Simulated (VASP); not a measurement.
# CuCl (F-43m) in VASP: further runs, part 2 of 2

VASP 6.6.1. Earlier steps stand in the parts before.

### 3 G0W0 quasiparticle levels, PBE

The input, POSCAR:

```
CuCl
1.0
    0.0000000000      2.7100000000      2.7100000000
    2.7100000000      0.0000000000      2.7100000000
    2.7100000000      2.7100000000      0.0000000000
Cu Cl
1 1
Direct
    0.0000000000      0.0000000000      0.0000000000
    0.2500000000      0.2500000000      0.2500000000
```

The input, INCAR.step1:

```
ALGO     = Normal         # electronic algorithm
EDIFF    = 1E-8           # SCF threshold, eV
ENCUT    = 500            # plane-wave cutoff, eV
GGA      = PE             # functional
ISMEAR   = 0              # smearing method
LASPH    = True           # aspherical terms in the spheres
LCHARG   = False          # write CHGCAR
LREAL    = False          # projectors in reciprocal space
LWAVE    = True           # write WAVECAR
NELM     = 100            # most SCF steps
PREC     = Accurate       # precision mode
SIGMA    = 0.01           # smearing width, eV
```

The input, INCAR.step2:

```
ALGO     = Exact          # electronic algorithm
EDIFF    = 1E-8           # SCF threshold, eV
ENCUT    = 500            # plane-wave cutoff, eV
GGA      = PE             # functional
ISMEAR   = 0              # smearing method
ISTART   = 1            
LASPH    = True           # aspherical terms in the spheres
LCHARG   = False          # write CHGCAR
LOPTICS  = True           # frequency-dependent dielectric function
LREAL    = False          # projectors in reciprocal space
LWAVE    = True           # write WAVECAR
NBANDS   = 281            # bands
NELM     = 1              # most SCF steps
PREC     = Accurate       # precision mode
SIGMA    = 0.01           # smearing width, eV
```

The input, INCAR.step3:

```
ALGO     = EVGW0          # electronic algorithm
EDIFF    = 1E-8           # SCF threshold, eV
ENCUT    = 500            # plane-wave cutoff, eV
ENCUTGW  = 143.3          # cutoff of the response function
GGA      = PE             # functional
ISMEAR   = 0              # smearing method
ISTART   = 1            
LASPH    = True           # aspherical terms in the spheres
LCHARG   = False          # write CHGCAR
LREAL    = False          # projectors in reciprocal space
LWAVE    = False          # write WAVECAR
NBANDS   = 281            # bands
NBANDSGW = 17           
NELMGW   = 1            
NOMEGA   = 48             # frequency points
PREC     = Accurate       # precision mode
PRECFOCK = Fast         
SIGMA    = 0.01           # smearing width, eV
```

The input, KPOINTS:

```
k-points
0
Gamma
  2 2 2
```

Potentials or basis: VASP PAW PBE potentials, release 64 (Cu_GW, Cl_GW).

Launch:

```bash
$ cat potpaw_PBE.64/Cu_GW/POTCAR potpaw_PBE.64/Cl_GW/POTCAR > POTCAR
$ cp INCAR.step1 INCAR
$ mpirun -np 1 vasp_std > vasp.out
$ cp INCAR.step2 INCAR
$ mpirun -np 1 vasp_std > vasp.out
$ cp INCAR.step3 INCAR
$ mpirun -np 1 vasp_std > vasp.out
```

OUTCAR:

```text
EDIFF = 1E-8
   ENCUT = 500
   ENCUTGW = 143.3
   GGA = PE
   ISMEAR = 0
   ISTART = 1
   LASPH = True
   LREAL = False
   NELMGW = 1
   PREC = Accurate
   PRECFOCK = Fast

 ion  position               nearest neighbor table
   1  0.000  0.000  0.000-   2 2.35   2 2.35   2 2.35   2 2.35
   2  0.250  0.250  0.250-   1 2.35   1 2.35   1 2.35   1 2.35

  LATTYP: Found a face centered cubic cell.
 ALAT       =     5.4200000000

  Lattice vectors:

 A1 = (   0.0000000000,   2.7100000000,   2.7100000000)
 A2 = (   2.7100000000,   0.0000000000,   2.7100000000)
 A3 = (   2.7100000000,   2.7100000000,   0.0000000000)

Analysis of symmetry for initial positions (statically):
=====================================================================
 Subroutine PRICEL returns:
 Original cell was already a primitive cell.

 Routine SETGRP: Setting up the symmetry group for a
 face centered cubic supercell.

 Subroutine GETGRP returns: Found 24 space group operations
 (whereof 24 operations were pure point group operations)
 out of a pool of 48 trial point group operations.

The static configuration has the point symmetry T_d .

Analysis of symmetry for dynamics (positions and initial velocities):
=====================================================================
 Subroutine PRICEL returns:
 Original cell was already a primitive cell.

 Routine SETGRP: Setting up the symmetry group for a
 face centered cubic supercell.

 Subroutine GETGRP returns: Found 24 space group operations
 (whereof 24 operations were pure point group operations)
 out of a pool of 48 trial point group operations.

The dynamic configuration has the point symmetry T_d .

 Subroutine INISYM returns: Found 24 space group operations
 (whereof 24 operations are pure point group operations),
 and found     1 'primitive' translations

----------------------------------------------------------------------------------------

                                     Primitive cell

  volume of cell :      39.8050

  direct lattice vectors                    reciprocal lattice vectors
     0.000000000  2.710000000  2.710000000    -0.184501845  0.184501845  0.184501845
     2.710000000  0.000000000  2.710000000     0.184501845 -0.184501845  0.184501845
     2.710000000  2.710000000  0.000000000     0.184501845  0.184501845 -0.184501845

  length of vectors
     3.832518754  3.832518754  3.832518754     0.319566570  0.319566570  0.319566570

  position of ions in fractional coordinates (direct lattice)
     0.000000000  0.000000000  0.000000000
     0.250000000  0.250000000  0.250000000

  ion indices of the primitive-cell ions
   primitive index   ion index
                 1           1
                 2           2

----------------------------------------------------------------------------------------

 KPOINTS: k-points

Automatic generation of k-mesh.
 Grid dimensions read from file:
 generate k-points for:    2    2    2

 Generating k-lattice:

  Cartesian coordinates                     Fractional coordinates (reciprocal lattice)
    -0.092250923  0.092250923  0.092250923     0.500000000  0.000000000  0.000000000
     0.092250923 -0.092250923  0.092250923     0.000000000  0.500000000  0.000000000
     0.092250923  0.092250923 -0.092250923     0.000000000  0.000000000  0.500000000

  Length of vectors
     0.159783285  0.159783285  0.159783285

  Shift w.r.t. Gamma in fractional coordinates (k-lattice)
     0.000000000  0.000000000  0.000000000

 Subroutine IBZKPT returns following result:
 ===========================================

 Found      3 irreducible k-points:

 Following reciprocal coordinates:
            Coordinates               Weight
  0.000000  0.000000  0.000000      1.000000
  0.500000  0.000000  0.000000      4.000000
  0.500000  0.500000  0.000000      3.000000
   k-points           NKPTS =      3   k-points in BZ     NKDIM =      8   number of bands    NBANDS=    281
   number of dos      NEDOS =    301   number of ions     NIONS =      2
   total plane-waves  NPLWV =  21952
   dimension x,y,z NGX =    28 NGY =   28 NGZ =   28
   dimension x,y,z NGXF=    56 NGYF=   56 NGZF=   56
   ions per type =               1   1
   NGX,Y,Z   is equivalent  to a cutoff of  12.15, 12.15, 12.15 a.u.
   NGXF,Y,Z  is equivalent  to a cutoff of  24.29, 24.29, 24.29 a.u.
 SYSTEM =  unknown system
   PREC   = accura    normal or accurate (medium, high low for compatibility)
   ISTART =      1    job   : 0-new  1-cont  2-samecut
   ICHARG =      0    charge: 1-file 2-atom 10-const
   ISPIN  =      1    spin polarized calculation?
   LNONCOLLINEAR =      F non collinear calculations
   LSORBIT =      F    spin-orbit coupling
   LASPH  =      T    aspherical Exc in radial PAW
   ENCUT  =  500.0 eV  36.75 Ry    6.06 a.u.   6.99  6.99  6.99*2*pi/ulx,y,z
   NELM   =     60;   NELMIN=  2; NELMDL=  0     # of ELM steps
   EDIFF  = 0.1E-07   stopping-criterion for ELM
   LREAL  =      F    real-space projection
   EDIFFG = 0.1E-06   stopping-criterion for IOM
   NSW    =      0    number of steps for IOM
   IBRION =     -1    ionic relax: 0-MD 1-quasi-New 2-CG
   NFREE  =      0    steps in history (QN), initial steepest desc. (CG)
   ISIF   =      0    stress and relaxation
   ISYM   =      3    0-nonsym 1-usesym 2-fastsym
   POTIM  = 0.5000    time-step for ionic-motion
   TEBEG  =    0.0;   TEEND  =   0.0 temperature during run
   PSTRESS=    0.0 pullay stress
   NELECT =      18.0000    total number of electrons
   NUPDOWN=      -1.0000    fix difference up-down
   EMIN   =  10.00;   EMAX   =-10.00  energy-range for DOS
   EFERMI =   0.00;   METHOD = LEGACY
   ISMEAR =     0;   SIGMA  =   0.01  broadening in eV -4-tet -1-fermi 0-gaus
   EFERMI_NEDOS =   21; number of points for ismear=-14 and -15
   IALGO  =     38    algorithm
   IMIX   =      4    mixing-type and parameters
     AMIX     =   0.40;   BMIX     =  1.00
     AMIX_MAG =   1.60;   BMIX_MAG =  1.00
  volume/ion in A,a.u.               =      19.90       134.31
  Fermi-wavevector in a.u.,A,eV,Ry     =   1.256569  2.374571 21.483135  1.578966
  Thomas-Fermi vector in A             =   2.390271
   LORBIT       =      0    0 simple, 1 ext, 2 COOP (PROOUT), +10 PAW based schemes
   GGA     = PE    functional components
   LHFCALC =     T    Hartree Fock is set to
   PRECFOCK=fast      Normal, Fast or Accurate (Low or Medium for compatibility)
   ENCUT4O =  -1.0   cutoff for four orbital integrals eV
   NKREDX  =     1    reduce k-point grid by
   NKREDY  =     1    reduce k-point grid by
   NKREDZ  =     1    reduce k-point grid by
   AEXX    =    1.0000 exact exchange contribution
   HFSCREEN=    0.0000 screening length (either q_TF or 0.3 A-1)
   HFSCREENC=   0.0000 screening length for correlation (either q_TF or 0.3 A-1)
   ENCUTFOCK=  -1.0 apply spherical cutoff to Coloumb kernel
   IVDW    =     0    specifies the selected vdW correction
   LEPSILON=     F    determine dielectric tensor
   LRPA    =     F    only Hartree local field effects (RPA)
   LRPAFORCE           =     F    calculate RPA forces
   ENCUTGW             = 143.3    cutoff for response function in eV
   ENCUTGWSOFT         = 114.6    soft cutoff for Coulomb kernel in GW response function in eV
   ENCUTLF             =  -1.0    cutoff for local field effects
   NELMGW              =     1    number of iterations in solving QP/BSE equation
   NELMHF              =     1    number of iterations in the inner HF iteration
   NKREDLFX            =     1    NKREDLFY  =   1   NKREDLFZ  =   1
 non-spin polarized calculation
 Gauss-broadening in eV      SIGMA  =   0.01
  energy-cutoff  :      500.00
  volume of cell :       39.81
 maximum number of plane-waves:      1008
 NGX is ok and might be reduce to    28
  NGX = 16; NGY = 16; NGZ = 16
   NGX = 13   NGY = 13   NGZ = 13
 maximum number of plane-waves:       169

 QP shifts <psi_nk| G(iteration)W_0 |psi_nk>: iteration 1
 for sc-GW calculations column KS-energies equals QP-energies in previous step
 and V_xc(KS)=  KS-energies - (<T + V_ion + V_H > + <T+V_H+V_ion>^1  + <V_x>^1)

 k-point   1 :       0.0000    0.0000    0.0000
  band No.  KS-energies  QP-energies   sigma(KS)   V_xc(KS)     V^pw_x(r,r')   Z            occupation Imag(sigma)

      1     -13.7555     -14.2488     -15.6838     -14.9016     -24.1383       0.6306       2.0000       1.3249
      2      -1.7574      -2.4930     -16.4276     -15.2945     -21.7283       0.6492       2.0000       0.3685
      3      -1.7574      -2.4930     -16.4276     -15.2945     -21.7283       0.6492       2.0000       0.3685
      4      -1.7574      -2.4930     -16.4276     -15.2945     -21.7283       0.6492       2.0000       0.3685
      5       1.4424       0.7732     -20.0619     -18.9287     -28.5375       0.5906       2.0000       0.0679
      6       1.4424       0.7732     -20.0619     -18.9287     -28.5375       0.5906       2.0000       0.0679
[... 9 lines left out ...]
     16      15.7785      15.5252      -8.2568      -7.8994      -2.0310       0.7086       0.0000      -0.6295
     17      17.5891      17.2985      -8.2632      -7.8463      -2.4853       0.6972       0.0000      -0.7214

 k-point   2 :       0.5000    0.0000    0.0000
  band No.  KS-energies  QP-energies   sigma(KS)   V_xc(KS)     V^pw_x(r,r')   Z            occupation Imag(sigma)

      1     -13.2994     -13.7486     -16.1114     -15.3588     -24.4909       0.5968       2.0000       1.1642
      2      -3.4421      -4.3362     -13.7874     -12.4393     -17.4168       0.6632       2.0000       0.3103
      3      -1.7275      -2.4742     -16.1838     -15.0296     -21.0479       0.6470       2.0000       0.3193
      4      -1.7275      -2.4742     -16.1838     -15.0296     -21.0479       0.6470       2.0000       0.3193
      5       1.5132       0.8482     -20.1842     -19.0612     -28.7116       0.5921       2.0000       0.0605
      6       1.5132       0.8482     -20.1842     -19.0612     -28.7116       0.5921       2.0000       0.0605
[... 9 lines left out ...]
     16      15.7813      16.3015     -11.7053     -12.4488      -5.8038       0.6996       0.0000      -0.4256
     17      17.3698      17.7919     -11.0573     -11.6792      -4.8645       0.6787       0.0000      -0.5713

 k-point   3 :       0.5000    0.5000    0.0000
  band No.  KS-energies  QP-energies   sigma(KS)   V_xc(KS)     V^pw_x(r,r')   Z            occupation Imag(sigma)

      1     -13.1532     -13.5964     -16.2449     -15.5024     -24.6008       0.5970       2.0000       1.1167
      2      -3.3968      -4.2491     -14.1655     -12.8738     -18.1162       0.6598       2.0000       0.3537
      3      -1.8512      -2.6691     -15.5427     -14.3146     -19.5791       0.6659       2.0000       0.2735
      4      -1.8512      -2.6691     -15.5427     -14.3146     -19.5791       0.6659       2.0000       0.2735
      5       1.3341       0.6641     -18.8402     -17.7128     -26.9422       0.5943       2.0000       0.1264
      6       1.5639       0.9197     -19.4516     -18.3824     -27.2896       0.6025       2.0000       0.0574
[... 9 lines left out ...]
     16      16.6390      17.1059     -11.7276     -12.4222      -5.8104       0.6722       0.0000      -0.4619
     17      16.6390      17.1059     -11.7276     -12.4222      -5.8104       0.6722       0.0000      -0.4619
```

It took 40 s on 1 thread of Intel Xeon Platinum 8259CL at 2.50GHz (Skylake/Cascade Lake), shared host; peak memory 0.25 GiB.

Results:

```
Quasiparticle gap                                   : 1.23 eV
Least direct quasiparticle gap                      : 1.23 eV
Band gap of the starting levels on the mesh         : 0.62 eV
Least direct gap of the starting levels on the mesh : 0.62 eV
```

Caveat: the k points lie up to 1.00 Å⁻¹ apart; screening cutoff and mesh are small and nothing is extrapolated, so the quasiparticle values aren't converged.

A second look at the settings:

The output of one of the VASP runs behind these results (CuCl, GW on PBE, 2×2×2 mesh) holds a warning:

```
Automatic setting of frequency mesh for GW failed. Frequency mesh
properly not suitable for determining QP energies. Consider
increasing number of kpoints.
```

The frequency grid, with NOMEGA = 48 and OMEGAMAX left to VASP, is too coarse for a Kohn–Sham gap of 0.62 eV. The warning speaks of k-points, but it appears when OMEGAMAX/NOMEGA is more than about half the Kohn–Sham gap, and a denser frequency grid ends it on the same k mesh.

The run was repeated with these lines in the INCAR, all else as before:

```
NOMEGA = 112
OMEGAMAX = 30
```

The warning no longer appears. A third run, with NOMEGA = 208, tests whether that is enough.

|  | first run | second run | third run |
| --- | --- | --- | --- |
| quasiparticle gap (eV) | 1.23 | 1.17 | 1.11 |

The gap is not yet settled: the two finer grids differ by 0.06 eV. VASP's default broadening (CSHIFT) shrinks with the grid's spacing, so finer grids also sharpen the poles, and the three values, 1.11 to 1.23 eV, show the uncertainty from this source. The k mesh, the bands and the response cutoff are unchanged, so this says nothing about their convergence.

All runs used VASP 6.6.1, the later ones in a build with local bug fixes that don't change this comparison. The second took 26 s on one core of an Intel Xeon 6975P-C, on a shared host.
